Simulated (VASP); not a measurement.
Co:

```xyz
4
Lattice="2.5019 0.0000 0.0000 -1.2509 2.1667 0.0000 0.0000 0.0000 8.1712" Properties=species:S:1:pos:R:3 pbc="T T T"
Co    0.0000    0.0000    0.0000
Co    0.0000    0.0000    4.0856
Co    0.0000    1.4445    2.0428
Co    1.2509    0.7222    6.1284
```

- Program: VASP 6.6.1
- Task: relaxation of cell and atoms
- Functional: LDA
- Potentials or basis: VASP PAW LDA potentials, release 64 (Co)
- Cutoff: 600 eV
- k mesh: 14 × 14 × 4
- Occupations: fermi-dirac, width 0.1 eV
- Spin: no spin polarisation

At the start: pressure -31.4 GPa; volume 11.07 Å³/atom.

**Question.** Where does the relaxation end?

**Answer.** Over 8 steps the energy falls by 166.7 meV/atom and the volume is 9.60 Å³/atom (-13.3 %); space group P6_3/mmc (No. 194, to 0.05 Å).

The path:
| step | energy change (eV) | largest force (eV/Å) | pressure (GPa) | volume (Å³) |
| --- | --- | --- | --- | --- |
| 1 | 0.0000 | 0.0000 | -31.44 | 44.29 |
| 2 | 0.9114 | 0.0000 | 91.56 | 31.77 |
| 3 | -0.6649 | 0.0000 | -2.04 | 38.65 |
| 4 | -0.6665 | 0.0000 | -0.56 | 38.45 |
| 5 | -0.6666 | 0.0000 | 0.50 | 38.34 |
| 6 | -0.6665 | 0.0000 | -0.84 | 38.49 |
| 7 | -0.6667 | 0.0000 | -0.11 | 38.39 |
| 8 | -0.6667 | 0.0000 | 0.05 | 38.38 |

Final structure:
```cif
data_structure
_symmetry_space_group_name_H-M 'P 1'
_symmetry_Int_Tables_number 1
_cell_length_a 2.3881
_cell_length_b 2.3881
_cell_length_c 7.7717
_cell_angle_alpha 90.000
_cell_angle_beta 90.000
_cell_angle_gamma 120.000
_cell_volume 38.38
loop_
_atom_site_label
_atom_site_type_symbol
_atom_site_fract_x
_atom_site_fract_y
_atom_site_fract_z
_atom_site_occupancy
Co1 Co 0.00000 0.00000 0.00000 1
Co2 Co 0.00000 0.00000 0.50000 1
Co3 Co 0.33333 0.66667 0.25000 1
Co4 Co 0.66667 0.33333 0.75000 1
```

Caveat: the run has no spin polarisation.

The LDA cell relaxation behind this (4 atoms in its input) needed 5.1 min of wall time on one MPI rank of Intel Xeon Platinum 8488C (Sapphire Rapids). The command was `mpirun -np 1 vasp_std > vasp.out`. The host was shared, so the time is rough.

Refining the calculation:

There is a warning in the output of the VASP run above:

```
Your highest band is occupied at some k-points! Unless you are
performing a calculation for an insulator or semiconductor, without
unoccupied bands, you have included TOO FEW BANDS!! Please increase
the parameter NBANDS in file INCAR to ensure that the highest band
is unoccupied at all k-points. It is always recommended to include
a few unoccupied bands to accelerate the convergence of
molecular-dynamics runs (even for insulators or semiconductors),
since the presence of unoccupied bands improves wavefunction
prediction and helps to suppress 'band-crossings'.
```

With 22 bands the highest one wasn't always empty. A run without an empty band can't tell whether further states should be occupied, and if they should, its results are off.

So the calculation was run again with this line in the INCAR, all else as before:

```
NBANDS = 31
```

The warning no longer appears.

|  | first run | second run |
| --- | --- | --- |
| relaxed volume per atom (Å³) | 9.60 | 9.60 |
| relaxed length of the first cell vector (Å) | 2.388 | 2.388 |
| relaxed length of the third cell vector (Å) | 7.772 | 7.775 |

Here the values hardly move, which could only be known by checking.

Both runs used VASP 6.6.1, the later one in a build with local bug fixes. The second took 7.3 min on one core of an Intel Xeon Platinum 8375C, on a shared host.
